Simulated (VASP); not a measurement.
# ZrS2 with LDA: from relaxation to properties, part 4 of 5

How well does LDA reproduce what experiment finds for ZrS2? The cell is relaxed first, and properties follow on it. The start is a computed cell from the Materials Project.

VASP 6.6.1; LDA; plane waves and PAW (Zr_sv, S).

So far, gap on the k-mesh (eV): step 2 (relaxing cell and atoms (LDA)) 0.513; step 3 (second relaxation) 0.514; step 6 (density of states (LDA)) 0.476.

## Step 7: Zone-centre phonons (LDA) (continued)

Parts of OUTCAR (step 7):

```text
   NELECT =      24.0000    total number of electrons

  Total        0.0012585      0.0012585     -0.0053103     -0.0000000      0.0000000      0.0000000
  in kB        0.0319227      0.0319227     -0.1347034     -0.0000000      0.0000000      0.0000000
  external PRESSURE =      -0.0236193 kB  Pullay stress =       0.0000000 kB

 POSITION                                       TOTAL-FORCE (eV/Angst)
 -----------------------------------------------------------------------------------
      0.00000      0.00000      0.00000         0.000000      0.000000      0.000000
      1.79830      1.03825      4.18580         0.000000      0.000000      0.005988
     -0.00000      2.07650      1.45230        -0.000000      0.000000     -0.005988
 -----------------------------------------------------------------------------------
    total drift:                                0.000000      0.000000     -0.000000

 MACROSCOPIC STATIC DIELECTRIC TENSOR (including local field effects in DFT)
 ------------------------------------------------------
          15.346941    -0.000000     0.000000
          -0.000000    15.346941    -0.000000
          -0.000000    -0.000000     7.698448
 ------------------------------------------------------

 PIEZOELECTRIC TENSOR (including local field effects)  for field in x, y, z        (C/m^2)
          XX          YY          ZZ          XY          YZ          ZX
  --------------------------------------------------------------------------------
  x     0.00000     0.00000     0.00000     0.00000     0.00000     0.00000
  y     0.00000     0.00000     0.00000     0.00000     0.00000     0.00000
  z     0.00000     0.00000     0.00000     0.00000     0.00000     0.00000

 BORN EFFECTIVE CHARGES (including local field effects) (in |e|, cummulative output)
 ---------------------------------------------------------------------------------
 ion    1
    1     7.67794     0.00000     0.00000
    2     0.00000     7.67794     0.00000
    3     0.00000    -0.00000     2.29633
 ion    2
[... 6 lines left out ...]
    3     0.00000     0.00000    -1.14817

 Eigenvectors and eigenvalues of the dynamical matrix
 ----------------------------------------------------

   1 f  =    9.791811 THz    61.523760 2PiTHz  326.619642 cm-1    40.495656 meV
             X         Y         Z           dx          dy          dz
      0.000000  0.000000  0.000000    -0.000000    0.000000   -0.642604
      1.798302  1.038250  4.185801    -0.000000    0.000000    0.541784
     -0.000000  2.076501  1.452304     0.000000   -0.000000    0.541784

   2 f  =    9.640592 THz    60.573625 2PiTHz  321.575530 cm-1    39.870266 meV
             X         Y         Z           dx          dy          dz
      0.000000  0.000000  0.000000    -0.000000    0.000000    0.000000
      1.798302  1.038250  4.185801    -0.000000    0.000000    0.707107
     -0.000000  2.076501  1.452304     0.000000   -0.000000   -0.707107

   3 f  =    7.651818 THz    48.077787 2PiTHz  255.237158 cm-1    31.645360 meV
             X         Y         Z           dx          dy          dz
      0.000000  0.000000  0.000000    -0.000000    0.000000    0.000000
      1.798302  1.038250  4.185801    -0.707107   -0.000006   -0.000000
     -0.000000  2.076501  1.452304     0.707107    0.000006    0.000000

   4 f  =    7.651818 THz    48.077787 2PiTHz  255.237158 cm-1    31.645360 meV
             X         Y         Z           dx          dy          dz
      0.000000  0.000000  0.000000    -0.000000    0.000000   -0.000000
      1.798302  1.038250  4.185801     0.000006   -0.707107    0.000000
     -0.000000  2.076501  1.452304    -0.000006    0.707107   -0.000000

   5 f  =    4.808646 THz    30.213614 2PiTHz  160.399167 cm-1    19.886953 meV
             X         Y         Z           dx          dy          dz
      0.000000  0.000000  0.000000    -0.648915   -0.000005    0.000000
      1.798302  1.038250  4.185801     0.538010    0.000004   -0.000000
     -0.000000  2.076501  1.452304     0.538010    0.000004    0.000000

   6 f  =    4.808646 THz    30.213614 2PiTHz  160.399167 cm-1    19.886953 meV
             X         Y         Z           dx          dy          dz
      0.000000  0.000000  0.000000     0.000005   -0.648915   -0.000000
      1.798302  1.038250  4.185801    -0.000004    0.538010    0.000000
     -0.000000  2.076501  1.452304    -0.000004    0.538010   -0.000000

   7 f/i=    0.001326 THz     0.008333 2PiTHz    0.044238 cm-1     0.005485 meV
             X         Y         Z           dx          dy          dz
      0.000000  0.000000  0.000000    -0.000000    0.000000   -0.766198
      1.798302  1.038250  4.185801    -0.000000    0.000000   -0.454390
     -0.000000  2.076501  1.452304    -0.000000    0.000000   -0.454390

   8 f/i=    0.040399 THz     0.253831 2PiTHz    1.347549 cm-1     0.167075 meV
             X         Y         Z           dx          dy          dz
      0.000000  0.000000  0.000000    -0.046374   -0.759446   -0.000000
      1.798302  1.038250  4.185801    -0.027967   -0.457999   -0.000000
     -0.000000  2.076501  1.452304    -0.027967   -0.457999   -0.000000

   9 f/i=    0.040399 THz     0.253831 2PiTHz    1.347549 cm-1     0.167075 meV
             X         Y         Z           dx          dy          dz
      0.000000  0.000000  0.000000     0.759446   -0.046374   -0.000000
      1.798302  1.038250  4.185801     0.457999   -0.027967   -0.000000
     -0.000000  2.076501  1.452304     0.457999   -0.027967   -0.000000

 MACROSCOPIC STATIC DIELECTRIC TENSOR IONIC CONTRIBUTION
 ------------------------------------------------------
          46.993119    -0.000000     0.000000
          -0.000000    46.993119    -0.000000
           0.000000    -0.000000     1.022456
 ------------------------------------------------------

 ELASTIC MODULI CONTR FROM IONIC RELAXATION (kBar)
 Direction    XX          YY          ZZ          XY          YZ          ZX
 --------------------------------------------------------------------------------
 XX        -541.7654   -328.6498   -657.7380     -0.0000    295.9255      0.0000
 YY        -328.6498   -541.7654   -657.7380      0.0000   -295.9255     -0.0000
 ZZ        -657.7380   -657.7380   -994.0527     -0.0000     -0.0000      0.0000
 XY          -0.0000      0.0000     -0.0000   -106.5578      0.0000    264.8080
 YZ         295.9255   -295.9255     -0.0000      0.0000   -821.8256     -0.0000
 ZX           0.0000     -0.0000      0.0000    264.8080     -0.0000   -658.0774
 --------------------------------------------------------------------------------

 PIEZOELECTRIC TENSOR IONIC CONTR  for field in x, y, z        (C/m^2)
          XX          YY          ZZ          XY          YZ          ZX
  --------------------------------------------------------------------------------
  x    -0.00000     0.00000     0.00000    -0.00000     0.00000     0.00000
  y     0.00000    -0.00000     0.00000     0.00000    -0.00000    -0.00000
  z     0.00000     0.00000     0.00000    -0.00000     0.00000     0.00000

[... 8 parts as in an earlier step ...]

[... 3 further parts left out ...]
```

Energies printed during the response cycles are not total energies of the cell. The dielectric response converges more slowly with the mesh than energies do, so tensor and charges may still move on a finer one.

This step gave:

- bands: 18
- irreducible k-points: 28
- pressure of the cell: -0.002362 GPa
- largest force of the cell: 0.005988 eV/Å
- Fermi energy: 5.855 eV
- conduction bottom at k: 0.4286, 0, 0.5
- gap on the k-mesh: 0.5134 eV
- least direct gap on the k-mesh: 1.273 eV

Electronic dielectric tensor with local fields:

```
15.35  0.00  0.00
 0.00 15.35  0.00
 0.00  0.00  7.70
```

Ionic part of the static dielectric tensor:

```
46.99  0.00  0.00
 0.00 46.99  0.00
 0.00  0.00  1.02
```

Born effective charge (e), principal values of the symmetric part by kind of site:

```tsv
atom	atoms with these values	low	middle	high	mean
Zr1	1	2.30	7.68	7.68	5.88
S2	2	-3.84	-3.84	-1.15	-2.94
```

In full for Zr1:

```
7.68 0.00 0.00
0.00 7.68 0.00
0.00 0.00 2.30
```

Lines of the infrared spectrum (strongest = 100):

```tsv
position (cm⁻¹)	lines merged	squared mode dipole, relative
160	2	100
255	2	0.0
322	1	0.0
327	1	4.5
```

Transverse limit, no LO-TO splitting. The modes at Γ (shares of kinetic energy by element, %):

```tsv
mode	frequency (cm⁻¹)	symmetry	IR	Zr %	S %
1	-1.3	acoustic	1.1e-4	58	42
2	-1.3	acoustic	1.1e-4	58	42
3	0.0	acoustic	4.7e-9	59	41
4	160.4	Eu	1.6	42	58
5	160.4	Eu	1.6	42	58
6	255.2	Eg	0	0	100
7	255.2	Eg	0	0	100
8	321.6	A1g	0	0	100
9	326.6	A2u	0.14	41	59
```

Displacements in mode 4 (160.4 cm⁻¹), the largest set to 1:
```
Zr1  0.00 -0.72  0.00
S2   0.00  1.00  0.00
S3   0.00  1.00  0.00
```

Displacements in mode 9 (326.6 cm⁻¹), the largest set to 1:
```
Zr1  0.00  0.00 -0.70
S2   0.00  0.00  1.00
S3   0.00  0.00  1.00
```

The Born charges sum to zero; the printed set may have that rule imposed, so this is no test. By the characters of their eigenvectors the optical modes sort into (cm⁻¹) Raman active: Eg 255, A1g 322; infrared active: Eu 160, A2u 327. With a centre of inversion no mode is active in both.

## Step 8: Volume scan with LDA, volume scale 0.94

An equation of state needs energies on both sides of the minimum, all on one mesh and cutoff.

File INCAR:

```
SYSTEM = ZrS2
PREC = Accurate
ENCUT = 400
EDIFF = 1E-06
NELM = 100
ISMEAR = 0
SIGMA = 0.05
LREAL = .FALSE.
ALGO = Normal
GGA = CA
NBANDS = 18
LORBIT = 11
LWAVE = .FALSE.
LCHARG = .FALSE.
KPAR = 2
ISIF = 2
```

File POSCAR:

```
ZrS2
1.0
    3.5231841049      0.0000000000      0.0000000000
   -1.7615920525      3.0511669370      0.0000000000
    0.0000000000      0.0000000000      5.5230099038
Zr S
1 2
Direct
    0.0000000000      0.0000000000      0.0000000000
    0.6666666700      0.3333333300      0.7424126878
    0.3333333300      0.6666666700      0.2575873122
```

File KPOINTS:

```
Automatic mesh
0
Gamma
7 7 4
0 0 0
```

PAW data sets: Zr_sv and S (LDA family, release 64).

Launch:

```sh
$ mpirun -np 2 vasp_std
```

The log of the run:

```text
[... set-up lines as in an earlier step ...]
 entering main loop
       N       E                     dE             d eps       ncg     rms          rms(c)
DAV:   1     0.142973642505E+03    0.14297E+03   -0.10634E+04  1008   0.102E+03
DAV:   2    -0.174125731392E+02   -0.16039E+03   -0.15726E+03  1308   0.271E+02
DAV:   3    -0.249254898203E+02   -0.75129E+01   -0.74814E+01  1702   0.543E+01
[... 7 lines left out ...]
DAV:  11    -0.233041188510E+02    0.15836E-04   -0.48767E-05  1368   0.570E-02    0.479E-02
DAV:  12    -0.233041194805E+02   -0.62949E-06   -0.13866E-05  1338   0.307E-02    0.133E-02
DAV:  13    -0.233041192978E+02    0.18265E-06   -0.15066E-06   876   0.855E-03
   1 F= -.23304119E+02 E0= -.23304119E+02  d E =-.493197E-11
```

Run time: 17 s. Hardware: 2 MPI ranks of Intel Xeon Platinum 8488C (Sapphire Rapids), shared host; peak memory 0.26 GiB.

From OUTCAR (step 8):

```text
   ENCUT  =  400.0 eV  29.40 Ry    5.42 a.u.   5.75  5.75  9.01*2*pi/ulx,y,z

   NELECT =      24.0000    total number of electrons

 E-fermi :   6.4906

 k-point     1 :       0.0000    0.0000    0.0000
  band No.  band energies     occupation
    ...
      8       2.9459      2.00000
      9       2.9459      2.00000
     10       6.0428      2.00000
     11       6.0428      2.00000
     12       6.2818      2.00000
     13       7.5511      0.00000
     14       7.5511      0.00000
     15       8.2917      0.00000
     16      11.1105      0.00000
     17      11.1105      0.00000
    ...

  Total        2.8943506      2.8943506      2.5798056     -0.0000000      0.0000000     -0.0000000
  in kB       78.1060334     78.1060334     69.6178225     -0.0000000      0.0000000     -0.0000000
  external PRESSURE =      75.2766298 kB  Pullay stress =       0.0000000 kB

 POSITION                                       TOTAL-FORCE (eV/Angst)
 -----------------------------------------------------------------------------------
      0.00000      0.00000      0.00000         0.000000      0.000000      0.000000
      1.76159      1.01706      4.10035        -0.000000      0.000000     -0.797410
     -0.00000      2.03411      1.42266        -0.000000      0.000000      0.797410
 -----------------------------------------------------------------------------------
    total drift:                                0.000000      0.000000     -0.000000

  FREE ENERGIE OF THE ION-ELECTRON SYSTEM (eV)
  ---------------------------------------------------
  free  energy   TOTEN  =       -23.3041192978 eV

  energy  without entropy=      -23.3041192978  energy(sigma->0) =      -23.30411930

[... 3 parts as in an earlier step ...]

[... 13 further parts left out ...]
```

The scan keeps the cell's shape and the fractional positions fixed.

This step gave:

- free energy (TOTEN): -23.30 eV
- Fermi energy: 6.491 eV
- pressure: 7.528 GPa
- gap on the k-mesh: 0.4349 eV
- least direct gap on the k-mesh: 1.269 eV

Force by atom:

```tsv
atom	x (eV/Å)	y (eV/Å)	z (eV/Å)	size
Zr1	0.000	0.000	0.000	0.000
S2	0.000	0.000	-0.797	0.797
S3	0.000	0.000	0.797	0.797
```

The pressure here is 7.53 GPa.

## Step 9: Volume scan with LDA, volume scale 0.96

INCAR is that of step 8.

File POSCAR:

```
ZrS2
1.0
    3.5479960781      0.0000000000      0.0000000000
   -1.7739980390      3.0726547361      0.0000000000
    0.0000000000      0.0000000000      5.5619056212
Zr S
1 2
Direct
    0.0000000000      0.0000000000      0.0000000000
    0.6666666700      0.3333333300      0.7424126878
    0.3333333300      0.6666666700      0.2575873122
```

KPOINTS is that of step 8.

Launch:

```sh
$ mpirun -np 2 vasp_std
```

The log of the run:

```text
[... set-up lines as in an earlier step ...]
 entering main loop
       N       E                     dE             d eps       ncg     rms          rms(c)
DAV:   1     0.142274628397E+03    0.14227E+03   -0.10686E+04  1008   0.102E+03
DAV:   2    -0.174464077311E+02   -0.15972E+03   -0.15629E+03  1288   0.268E+02
DAV:   3    -0.249984379943E+02   -0.75520E+01   -0.75218E+01  1634   0.541E+01
[... 7 lines left out ...]
DAV:  11    -0.233533877255E+02    0.24948E-04   -0.58973E-05  1366   0.624E-02    0.475E-02
DAV:  12    -0.233533881538E+02   -0.42830E-06   -0.16204E-05  1226   0.314E-02    0.154E-02
DAV:  13    -0.233533878557E+02    0.29807E-06   -0.20855E-06   882   0.895E-03
   1 F= -.23353388E+02 E0= -.23353388E+02  d E =-.514954E-12
```

It took 16 s on 2 MPI ranks; peak memory 0.26 GiB.

Parts of OUTCAR (step 9):

```text
   ENCUT  =  400.0 eV  29.40 Ry    5.42 a.u.   5.79  5.79  9.07*2*pi/ulx,y,z

   NELECT =      24.0000    total number of electrons

 E-fermi :   6.2667

 k-point     1 :       0.0000    0.0000    0.0000
  band No.  band energies     occupation
    ...
      8       2.7764      2.00000
      9       2.7764      2.00000
     10       5.7898      2.00000
     11       5.7898      2.00000
     12       6.0347      2.00000
     13       7.3066      0.00000
     14       7.3066      0.00000
     15       8.0283      0.00000
     16      10.7924      0.00000
     17      10.7924      0.00000
    ...

  Total        1.8705420      1.8705420      1.6649650      0.0000000      0.0000000      0.0000000
  in kB       49.4262354     49.4262354     43.9941741      0.0000000      0.0000000      0.0000000
  external PRESSURE =      47.6155483 kB  Pullay stress =       0.0000000 kB

 POSITION                                       TOTAL-FORCE (eV/Angst)
 -----------------------------------------------------------------------------------
      0.00000      0.00000      0.00000        -0.000000      0.000000      0.000000
      1.77400      1.02422      4.12923         0.000000     -0.000000     -0.510166
     -0.00000      2.04844      1.43268        -0.000000      0.000000      0.510166
 -----------------------------------------------------------------------------------
    total drift:                                0.000000      0.000000     -0.000000

  FREE ENERGIE OF THE ION-ELECTRON SYSTEM (eV)
  ---------------------------------------------------
  free  energy   TOTEN  =       -23.3533878557 eV

  energy  without entropy=      -23.3533878557  energy(sigma->0) =      -23.35338786

[... 3 parts as in an earlier step ...]

[... 13 further parts left out ...]
```

This step gave:

```
free energy (TOTEN)            : -23.35 eV
Fermi energy                   : 6.267 eV
pressure                       : 4.762 GPa
gap on the k-mesh              : 0.4632 eV
least direct gap on the k-mesh : 1.272 eV
```

Force by atom:

```tsv
atom	x (eV/Å)	y (eV/Å)	z (eV/Å)	size
Zr1	0.000	0.000	0.000	0.000
S2	0.000	0.000	-0.510	0.510
S3	0.000	0.000	0.510	0.510
```

The pressure falls from 7.53 to 4.76 GPa.

The run ends at a pressure of 4.76 GPa, with forces up to 0.51 eV/Å.

## Step 10: Volume scan with LDA, volume scale 0.98

INCAR is that of step 9.

File POSCAR:

```
ZrS2
1.0
    3.5724657898      0.0000000000      0.0000000000
   -1.7862328949      3.0938461280      0.0000000000
    0.0000000000      0.0000000000      5.6002648032
Zr S
1 2
Direct
    0.0000000000      0.0000000000      0.0000000000
    0.6666666700      0.3333333300      0.7424126878
    0.3333333300      0.6666666700      0.2575873122
```

KPOINTS is that of step 9.

Launch:

```sh
$ mpirun -np 2 vasp_std
```

The log of the run:

```text
[... set-up lines as in an earlier step ...]
 entering main loop
       N       E                     dE             d eps       ncg     rms          rms(c)
DAV:   1     0.135882048197E+03    0.13588E+03   -0.10586E+04  1016   0.102E+03
DAV:   2    -0.180624700965E+02   -0.15394E+03   -0.15088E+03  1316   0.262E+02
DAV:   3    -0.251050386512E+02   -0.70426E+01   -0.70128E+01  1606   0.522E+01
DAV:   4    -0.252571314518E+02   -0.15209E+00   -0.15198E+00  1426   0.701E+00
[...]
DAV:  11    -0.233818402001E+02    0.40137E-04   -0.90105E-05  1292   0.762E-02    0.522E-02
DAV:  12    -0.233818407502E+02   -0.55009E-06   -0.20859E-05  1226   0.318E-02    0.193E-02
DAV:  13    -0.233818400969E+02    0.65330E-06   -0.35680E-06   988   0.109E-02
   1 F= -.23381840E+02 E0= -.23381840E+02  d E =-.535872E-12
```

Run time: 17 s. Hardware: 2 MPI ranks; peak memory 0.27 GiB.

From OUTCAR (step 10):

```text
  Total        0.9072709      0.9072709      0.8028162      0.0000000      0.0000000     -0.0000000
  in kB       23.4840064     23.4840064     20.7802783      0.0000000      0.0000000     -0.0000000
  external PRESSURE =      22.5827637 kB  Pullay stress =       0.0000000 kB

 POSITION                                       TOTAL-FORCE (eV/Angst)
 -----------------------------------------------------------------------------------
      0.00000      0.00000      0.00000         0.000000      0.000000      0.000000
      1.78623      1.03128      4.15771        -0.000000     -0.000000     -0.243019
     -0.00000      2.06256      1.44256         0.000000      0.000000      0.243019
 -----------------------------------------------------------------------------------
    total drift:                                0.000000      0.000000      0.000000

  FREE ENERGIE OF THE ION-ELECTRON SYSTEM (eV)
  ---------------------------------------------------
  free  energy   TOTEN  =       -23.3818400969 eV

  energy  without entropy=      -23.3818400969  energy(sigma->0) =      -23.38184010

[... 1 part as in an earlier step ...]

[... 2 further parts left out ...]
[key lines of the parts left out:]
E-fermi :   6.0559
```

The pressure falls from 4.76 to 2.26 GPa.

The run ends at a pressure of 2.26 GPa, with forces up to 0.24 eV/Å.

## Step 11: Volume scan with LDA, volume scale 1

INCAR is that of step 10.

File POSCAR:

```
ZrS2
1.0
    3.5966048044      0.0000000000      0.0000000000
   -1.7983024022      3.1147511279      0.0000000000
    0.0000000000      0.0000000000      5.6381055781
Zr S
1 2
Direct
    0.0000000000      0.0000000000      0.0000000000
    0.6666666700      0.3333333300      0.7424126878
    0.3333333300      0.6666666700      0.2575873122
```

KPOINTS is that of step 10.

Launch:

```sh
$ mpirun -np 2 vasp_std
```

The log of the run:

```text
[... set-up lines as in an earlier step ...]
 entering main loop
       N       E                     dE             d eps       ncg     rms          rms(c)
[... 14 cycles as in an earlier step ...]
   1 F= -.23391422E+02 E0= -.23391422E+02  d E =-.164554E-11
```

Wall time 18 s (2 MPI ranks); peak memory 0.27 GiB; 23 s of CPU time.

From OUTCAR (step 11):

```text
[... 6 parts as in an earlier step ...]

[... 1 further part left out ...]
[key lines of the parts left out:]
E-fermi :   5.8570
```

The pressure falls from 2.26 to 0.00 GPa.

The run ends at a pressure of 0.00 GPa, with forces up to 0.0057 eV/Å.

## A fault in the set-up: too coarse a k mesh for the dielectric tensor

The dielectric tensor of the phonon run of ZrS2 at LDA comes from a 7×7×4 mesh. It converges far more slowly with the k mesh than the energy does, because the transitions with the least energy weigh most and often lie in a small part of the zone. VASP doesn't warn of that, so only denser meshes can show it.

The rerun has a denser mesh (without the modes, to save time). It turns LASPH on too, which matters little in the LDA. Changes to INCAR:

```diff
-IBRION = 8
+LASPH = .TRUE.
```

KPOINTS:

```
Automatic mesh
0
Gamma
21 21 12
0 0 0
```

VASP rounds the bands to 24 for these ranks. The runs of the test:

| run | k mesh | ε∞ xx | Born charge xx of the first Zr (e) | Born charge zz of the first Zr (e) | Born charge xx of the first S (e) | wall time |
| --- | --- | --- | --- | --- | --- | --- |
| first run | 7×7×4 | 15.347 | 7.678 | 2.296 | -3.839 | 6.6 min |
| the same again | 7×7×4 | 15.347 | 7.678 | 2.296 | -3.839 | 2.1 min |
| test | 11×11×6 | 13.549 | 7.124 | 2.248 | -3.562 | 2.7 min |
| test | 14×14×8 | 13.301 | 7.071 | 2.246 | -3.536 | 4.8 min |
| rerun | 21×21×12 | 13.227 | 7.059 | 2.245 | -3.530 | 14 min |

The last step of the series changes these results by at most 0.074 in ε∞ and 0.013 e, which is about how well the rerun is converged in this setting. The first run was on 2 MPI ranks of Intel Xeon Platinum 8488C (Sapphire Rapids), shared host. The new runs used another build of VASP 6.6.1, on 16 MPI ranks of AMD EPYC (Zen 4) in a virtual machine, shared host.

ε∞ xx goes from 15.347 to 13.227 (-13.8 %), the Born charge xx of the first Zr goes from 7.678 to 7.059 e (-8.1 %) and the Born charge zz of the first Zr goes from 2.296 to 2.245 e (-2.2 %). The new values replace the first ones. The other numbers above are still those of the first settings.

(Continued in part 5 of 5.)

[Lines on the potential files, build, host, timing and source positions are cut from VASP's logs without a mark.]

[Logs are printed without paths, hosts, clocks, repeated set-up lines and the standing remarks that a program may print on its own settings, such as how far it seeks lower states.]

[Hosts, paths, dates, database ids (printed as entryN), source tags and the programs' standing remarks are cut or masked in the printed files.]

[A measured line is paired with the nearest computed mode of its activity, which favours agreement.]

[In band tables of VASP the shares of atoms and orbitals are scaled to a sum of 1 inside the atoms' spheres.]
